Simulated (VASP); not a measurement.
# NaCl: excitons from the Bethe-Salpeter equation, part 2 of 3

Wanted: the lowest vertical excitons of NaCl and its absorption. The cell is of the rock-salt type, one of the forms listed for this formula. The start is a cell from a database of measured crystal structures.

VASP 6.6.1, plane waves and PAW; the level of theory is named at each step.

So far. Step 2 (Ground state): The cell has a gap of 5.16 eV on mesh and path. Step 3 (Empty bands): WAVECAR now holds 104 bands for 16 electrons. Its independent-particle dielectric tensor has xx, yy, zz = 2.8, 2.8, 2.8 on this mesh, which isn't tested for convergence in mesh or bands and lacks local fields.

The database entry behind the starting cell differs from later determinations by our own check (an axis about 0.4 % short against later determinations), so it need not match the best structure at ambient conditions.

## 4. G0W0

This step: G0W0 on PBE; plane waves and PAW (Cl_GW, Na_sv_GW) (VASP 6.6.1).

One pass of GW corrects the levels to first order, with G and W from the starting orbitals. LWAVE keeps the quasiparticle levels in WAVECAR, and the W files hold the screened interaction for the next step.

Input file INCAR:

```
SYSTEM = NaCl
PREC = Accurate
ENCUT = 400
ISMEAR = 0
SIGMA = 0.01
LREAL = .FALSE.
GGA = PE
NBANDS = 104
ALGO = EVGW0
NELMGW = 1
ENCUTGW = 100
NOMEGA = 48
PRECFOCK = Fast
NBANDSGW = 16
LWAVE = .TRUE.
LCHARG = .FALSE.
```

Input file POSCAR:

```
NaCl
1.0
    0.0000000000      2.8100000000      2.8100000000
    2.8100000000      0.0000000000      2.8100000000
    2.8100000000      2.8100000000      0.0000000000
Cl Na
1 1
Direct
    0.5000000000      0.5000000000      0.5000000000
    0.0000000000      0.0000000000      0.0000000000
```

Input file KPOINTS:

```
Automatic mesh
0
Gamma
8 8 8
0 0 0
```

The projector-augmented-wave data sets are Cl_GW and Na_sv_GW (PBE family, release 64).

Command:

```sh
$ mpirun -np 8 vasp_std
```

The program printed:

```text
[banner, memory and clock lines left out]
running    8 mpi-ranks, on    1 nodes
 distrk:  each k-point on    8 cores,    1 groups
 distr:  one band on    1 cores,    8 groups

 POSCAR found type information on POSCAR ClNa
 POSCAR found :  2 types and       2 ions
 [... a notice as in an earlier step ...]

|                                                                             |
|           W    W    AA    RRRRR   N    N  II  N    N   GGGG   !!!           |
|           W    W   A  A   R    R  NN   N  II  NN   N  G    G  !!!           |
|           W    W  A    A  R    R  N N  N  II  N N  N  G       !!!           |
|           W WW W  AAAAAA  RRRRR   N  N N  II  N  N N  G  GGG   !            |
|           WW  WW  A    A  R   R   N   NN  II  N   NN  G    G                |
|           W    W  A    A  R    R  N    N  II  N    N   GGGG   !!!           |
|                                                                             |
|     The default for ENCUTGWSOFT is different in this version of VASP.       |
|     please manually set ENCUTGWSOFT =100 in the INCAR file.                 |
|                                                                             |

 LDA part: xc-table for (Slater+PW92), standard interpolation
 found WAVECAR, reading the header
 POSCAR, INCAR and KPOINTS ok, starting setup
 FFT: planning ... GRIDC
 FFT: planning ... GRID_SOFT
 FFT: planning ... GRID
 reading WAVECAR
 the WAVECAR file was read successfully
 initial charge from wavefunction
 available memory per node:     61.41 GB, setting MAXMEM to     62882

 The Fermi energy was updated, please check that it is located mid-gap
 values below the HOMO (VB) or above the LUMO (CB) will cause erroneous energies
 E-fermi :   1.7024

 calculate exact exchange contribution
 the WAVEDER file was read successfully
energies w=
    0.000    0.000    1.581    0.000    3.157    0.000    4.722    0.000
    6.272    0.000    7.802    0.000    9.311    0.000   10.795    0.000
   12.254    0.000   13.688    0.000   15.097    0.000   16.484    0.000
   17.850    0.000   19.199    0.000   20.532    0.000   21.854    0.000
   23.169    0.000   24.480    0.000   25.792    0.000   27.110    0.000
   28.439    0.000   29.784    0.000   31.151    0.000   32.547    0.000
   33.979    0.000   35.455    0.000   36.983    0.000   38.573    0.000
   40.237    0.000   41.989    0.000   43.843    0.000   45.817    0.000
   47.934    0.000   50.219    0.000   52.702    0.000   55.423    0.000
   58.430    0.000   61.780    0.000   65.552    0.000   69.844    0.000
   74.785    0.000   80.550    0.000   87.379    0.000   95.609    0.000
  105.734    0.000  118.500    0.000  135.098    0.000  157.540    0.000
 responsefunction array rank=     120
 LDA part: xc-table for (Slater+PW92), standard interpolation

 min. memory requirement per mpi rank    376.4 MB, per node   3011.0 MB

 allocating   6 responsefunctions rank=   120
 shmem allocating  48 responsefunctions rank=   120
 response function shared by NCSHMEM nodes    1
 Doing            6  frequencies on each core in blocks of           48
NQ=   1    0.0000    0.0000    0.0000,
|.........|.........|.........|.........|.........|.........|.........|.........
 performed        882000 updates of chi_q(r,r)
 total number of BLAS operations         90.19 Gflops
NQ=   2    0.1250    0.0000    0.0000,
|.........|.........|.........|.........|.........|.........|.........|.........
 performed       2360000 updates of chi_q(r,r)
 total number of BLAS operations        225.63 Gflops
NQ=   3    0.2500    0.0000    0.0000,
|.........|.........|.........|.........|.........|.........|.........|.........
 performed       3838000 updates of chi_q(r,r)
 total number of BLAS operations        339.24 Gflops
NQ=   4    0.3750    0.0000    0.0000,
|.........|.........|.........|.........|.........|.........|.........|.........
 performed       5316000 updates of chi_q(r,r)
 total number of BLAS operations        455.17 Gflops
NQ=   5    0.5000    0.0000    0.0000,
|.........|.........|.........|.........|.........|.........|.........|.........
 performed       6461000 updates of chi_q(r,r)
 total number of BLAS operations        562.10 Gflops
NQ=   6    0.1250    0.1250    0.0000,
|.........|.........|.........|.........|.........|.........|.........|.........
 performed       7789000 updates of chi_q(r,r)
 total number of BLAS operations        679.30 Gflops
NQ=   7    0.2500    0.1250    0.0000,
|.........|.........|.........|.........|.........|.........|.........|.........
 performed       9946000 updates of chi_q(r,r)
 total number of BLAS operations        855.38 Gflops
NQ=   8    0.3750    0.1250    0.0000,
|.........|.........|.........|.........|.........|.........|.........|.........
 performed      12103000 updates of chi_q(r,r)
 total number of BLAS operations       1027.99 Gflops
NQ=   9    0.5000    0.1250    0.0000,
|.........|.........|.........|.........|.........|.........|.........|.........
 performed      14260000 updates of chi_q(r,r)
 total number of BLAS operations       1204.06 Gflops
NQ=  10   -0.3750    0.1250    0.0000,
|.........|.........|.........|.........|.........|.........|.........|.........
 performed      16417000 updates of chi_q(r,r)
 total number of BLAS operations       1380.13 Gflops
NQ=  11   -0.2500    0.1250    0.0000,
|.........|.........|.........|.........|.........|.........|.........|.........
 performed      18574000 updates of chi_q(r,r)
 total number of BLAS operations       1552.74 Gflops
NQ=  12   -0.1250    0.1250    0.0000,
|.........|.........|.........|.........|.........|.........|.........|.........
 performed      20285000 updates of chi_q(r,r)
 total number of BLAS operations       1676.32 Gflops
NQ=  13    0.2500    0.2500    0.0000,
|.........|.........|.........|.........|.........|.........|.........|.........
 performed      21613000 updates of chi_q(r,r)
 total number of BLAS operations       1784.77 Gflops
NQ=  14    0.3750    0.2500    0.0000,
|.........|.........|.........|.........|.........|.........|.........|.........
 performed      23770000 updates of chi_q(r,r)
 total number of BLAS operations       1957.37 Gflops
NQ=  15    0.5000    0.2500    0.0000,
|.........|.........|.........|.........|.........|.........|.........|.........
 performed      25927000 updates of chi_q(r,r)
 total number of BLAS operations       2129.98 Gflops
NQ=  16   -0.3750    0.2500    0.0000,
|.........|.........|.........|.........|.........|.........|.........|.........
 performed      28084000 updates of chi_q(r,r)
 total number of BLAS operations       2302.58 Gflops
NQ=  17   -0.2500    0.2500    0.0000,
|.........|.........|.........|.........|.........|.........|.........|.........
 performed      29795000 updates of chi_q(r,r)
 total number of BLAS operations       2431.42 Gflops
NQ=  18    0.3750    0.3750    0.0000,
|.........|.........|.........|.........|.........|.........|.........|.........
 performed      31123000 updates of chi_q(r,r)
 total number of BLAS operations       2537.73 Gflops
NQ=  19    0.5000    0.3750    0.0000,
|.........|.........|.........|.........|.........|.........|.........|.........
 performed      33280000 updates of chi_q(r,r)
 total number of BLAS operations       2713.81 Gflops
NQ=  20   -0.3750    0.3750    0.0000,
|.........|.........|.........|.........|.........|.........|.........|.........
 performed      34991000 updates of chi_q(r,r)
 total number of BLAS operations       2853.49 Gflops
NQ=  21    0.5000    0.5000    0.0000,
|.........|.........|.........|.........|.........|.........|.........|.........
 performed      36060000 updates of chi_q(r,r)
 total number of BLAS operations       2925.89 Gflops
NQ=  22    0.3750    0.2500    0.1250,
|.........|.........|.........|.........|.........|.........|.........|.........
 performed      38237000 updates of chi_q(r,r)
 total number of BLAS operations       3093.20 Gflops
NQ=  23    0.5000    0.2500    0.1250,
|.........|.........|.........|.........|.........|.........|.........|.........
 performed      40727000 updates of chi_q(r,r)
 total number of BLAS operations       3288.46 Gflops
NQ=  24   -0.3750    0.2500    0.1250,
|.........|.........|.........|.........|.........|.........|.........|.........
 performed      42711000 updates of chi_q(r,r)
 total number of BLAS operations       3453.64 Gflops
NQ=  25    0.5000    0.3750    0.1250,
|.........|.........|.........|.........|.........|.........|.........|.........
 performed      44888000 updates of chi_q(r,r)
 total number of BLAS operations       3634.88 Gflops
NQ=  26   -0.3750    0.3750    0.1250,
|.........|.........|.........|.........|.........|.........|.........|.........
 performed      47378000 updates of chi_q(r,r)
 total number of BLAS operations       3842.16 Gflops
NQ=  27   -0.2500    0.3750    0.1250,
|.........|.........|.........|.........|.........|.........|.........|.........
 performed      49342000 updates of chi_q(r,r)
 total number of BLAS operations       3999.32 Gflops
NQ=  28   -0.3750    0.5000    0.1250,
|.........|.........|.........|.........|.........|.........|.........|.........
 performed      51053000 updates of chi_q(r,r)
 total number of BLAS operations       4147.42 Gflops
NQ=  29   -0.2500    0.5000    0.2500,
|.........|.........|.........|.........|.........|.........|.........|.........
 performed      52385000 updates of chi_q(r,r)
 total number of BLAS operations       4254.00 Gflops
 resolving degeneracies of screened two electron integrals

 calculate QP shifts <psi_nk| G(iteration)W_0 |psi_nk>: iteration 1
 writing wavefunctions
 entering main loop
```

The job ended after 7.6 min (8 MPI ranks of Intel Xeon Platinum 8259CL at 2.50GHz (Skylake/Cascade Lake), shared host; peak memory 3.4 GiB).

From OUTCAR (step 4):

```text
The static configuration has the point symmetry O_h .

 Found     29 irreducible k-points:

   k-points           NKPTS =     29   k-points in BZ     NKDIM =    512   number of bands    NBANDS=    104

   NELECT =      16.0000    total number of electrons

 E-fermi :   1.7024

 QP shifts <psi_nk| G(iteration)W_0 |psi_nk>: iteration 1
 for sc-GW calculations column KS-energies equals QP-energies in previous step
 and V_xc(KS)=  KS-energies - (<T + V_ion + V_H > + <T+V_H+V_ion>^1  + <V_x>^1)
 k-point   1 :       0.0000    0.0000    0.0000
  band No.  KS-energies  QP-energies   sigma(KS)   V_xc(KS)     V^pw_x(r,r')   Z            occupation Imag(sigma)
    ...
      5     -13.5585     -14.9461     -16.9076     -14.9637     -24.2365       0.7138       2.0000       1.6815
      6      -0.8754      -2.6653     -16.7745     -14.5356     -18.8592       0.7994       2.0000       0.1825
      7      -0.8754      -2.6653     -16.7745     -14.5356     -18.8592       0.7994       2.0000       0.1825
      8      -0.8754      -2.6653     -16.7745     -14.5356     -18.8592       0.7994       2.0000       0.1825
      9       4.2803       5.2247      -7.0585      -8.1647      -4.1317       0.8538       0.0000      -0.1501
     10      10.1739      11.4787      -6.7615      -8.3076      -3.5279       0.8439       0.0000      -0.1968
     11      10.1739      11.4787      -6.7615      -8.3076      -3.5279       0.8439       0.0000      -0.1968
     12      10.1739      11.4787      -6.7615      -8.3076      -3.5279       0.8439       0.0000      -0.1968
    ...

 k-point   2 :       0.1250    0.0000    0.0000
  band No.  KS-energies  QP-energies   sigma(KS)   V_xc(KS)     V^pw_x(r,r')   Z            occupation Imag(sigma)
    ...
      5     -13.5104     -14.8934     -16.9667     -15.0303     -24.2870       0.7142       2.0000       1.6655
      6      -1.2490      -3.0852     -16.2628     -13.9520     -18.3399       0.7946       2.0000       0.1897
      7      -0.9170      -2.7162     -16.7310     -14.4789     -18.8214       0.7989       2.0000       0.1837
      8      -0.9170      -2.7162     -16.7310     -14.4789     -18.8214       0.7989       2.0000       0.1837
      9       4.7796       5.7675      -7.4201      -8.5811      -4.4914       0.8509       0.0000      -0.1535
     10       9.6562      10.8406      -6.6068      -8.0129      -3.3981       0.8423       0.0000      -0.1984
     11      10.3656      11.6888      -6.8473      -8.4192      -3.5845       0.8417       0.0000      -0.2017
     12      10.3656      11.6888      -6.8473      -8.4192      -3.5845       0.8417       0.0000      -0.2017
    ...

 k-point   3 :       0.2500    0.0000    0.0000
  band No.  KS-energies  QP-energies   sigma(KS)   V_xc(KS)     V^pw_x(r,r')   Z            occupation Imag(sigma)
    ...
      5     -13.3912     -14.7611     -17.1149     -15.1986     -24.4149       0.7149       2.0000       1.6266
      6      -1.9871      -3.9556     -15.5539     -13.0753     -17.7003       0.7942       2.0000       0.2140
      7      -1.0141      -2.8351     -16.6333     -14.3508     -18.7371       0.7978       2.0000       0.1864
      8      -1.0141      -2.8351     -16.6333     -14.3508     -18.7371       0.7978       2.0000       0.1864
      9       5.7530       6.7929      -7.5276      -8.7554      -4.5388       0.8470       0.0000      -0.1638
     10       9.1300      10.2998      -6.9984      -8.3945      -3.7813       0.8379       0.0000      -0.2036
     11      10.4574      11.8551      -7.2271      -8.8920      -3.9444       0.8395       0.0000      -0.2046
     12      10.4574      11.8551      -7.2271      -8.8920      -3.9444       0.8395       0.0000      -0.2046
    ...

[... 7 parts as in an earlier step ...]

[... 5 further parts left out ...]
```

This step gave:

```yaml
quasiparticle_gap_on_the_mesh: 7.890 eV
smallest_direct_quasiparticle_gap_on_the_mesh: 7.890 eV
gap_of_the_starting_orbitals_on_the_mesh: 5.156 eV
```

GW takes the gap from 5.156 to 7.890 eV. The value holds for 104 bands, ENCUTGW = 100 eV and this mesh, and isn't shown to be converged in them.

## Going back to the frequency grid

VASP gave no warning about it, but the frequency grid of the run of step 4 is coarse. NOMEGA = 48 has to cover frequencies up to 158 eV, and near 10 eV its points are 1.48 eV apart. A coarse grid also brings a wide broadening, because the default CSHIFT goes as OMEGAMAX/NOMEGA, and that shifts the quasiparticle levels.

The cure is more frequencies, with the end of the grid's dense part (OMEGAMAX) set by hand. CSHIFT is fixed as well, or the broadening would change with every grid. After a fresh ground state and empty bands, the GW step runs with these changes:

```diff
-NOMEGA = 48
+NOMEGA = 384
+MAXMEM = 1400
+OMEGAMAX = 30
+CSHIFT = 0.2
```

MAXMEM only caps each rank's memory. Started by `mpirun -np 13 vasp_std`, it gives these band edges in OUTCAR:

```text
 k-point   1 :       0.0000    0.0000    0.0000
  band No.  KS-energies  QP-energies   sigma(KS)   V_xc(KS)     V^pw_x(r,r')   Z            occupation Imag(sigma)
    ...
      8      -0.8754      -2.6520     -16.7600     -14.5356     -18.8592       0.7987       2.0000       0.0212
      9       4.2803       5.1925      -7.1038      -8.1647      -4.1317       0.8599       0.0000      -0.0321
```

One finer run alone wouldn't show convergence, so it is part of a series:

| run | NOMEGA | OMEGAMAX (eV) | CSHIFT (eV) | spacing near 10 eV (eV) | gap (eV) | wall time |
| --- | --- | --- | --- | --- | --- | --- |
| first run | 48 | default | default | 1.48 | 7.890 | 7.6 min |
| the same again | 48 | default | default | 1.48 | 7.890 | 9.1 min |
| test | 192 | 30 | 0.4 | 0.29 | 7.848 | 8.2 min |
| test | 192 | 30 | 0.2 | 0.29 | 7.849 | 7.2 min |
| rerun | 384 | 30 | 0.2 | 0.14 | 7.845 | 7.9 min |

Doubling the grid from 192 to 384 points moves the gap by 5 meV. Halving the broadening from 0.4 to 0.2 eV moves it by 1 meV. The rerun is thus converged in the frequency integration to about 0.02 eV. Differences are taken before rounding. The first run was on 8 MPI ranks of Intel Xeon Platinum 8259CL at 2.50GHz (Skylake/Cascade Lake), shared host. The new runs used another build of VASP 6.6.1, on 13 MPI ranks of AMD EPYC (Zen 3) in a virtual machine, shared host.

The quasiparticle gap on this mesh is 7.84 eV, not 7.89 eV: the first grid put it 0.05 eV too high. The GW correction to the starting gap is +2.69 eV in place of +2.73 eV. Anything else that rests on VASP's first quasiparticle levels still carries the first grid's error. The reruns keep the bands, response cutoff and k mesh of the first, so they say nothing about convergence in those.

(Continued in part 3 of 3.)

[Lines on the potential files, build, host, timing and source positions are cut from VASP's logs without a mark.]

[Logs are printed without paths, hosts, clocks, repeated set-up lines and the standing remarks that a program may print on its own settings, such as how far it seeks lower states.]

[Hosts, paths, dates, database ids (printed as entryN), source tags and the programs' standing remarks are cut or masked in the printed files.]

[Pressures printed for these runs are not shown converged in the cutoff: they can be off by several GPa and have the wrong sign.]

[In band tables of VASP the shares of atoms and orbitals are scaled to a sum of 1 inside the atoms' spheres.]
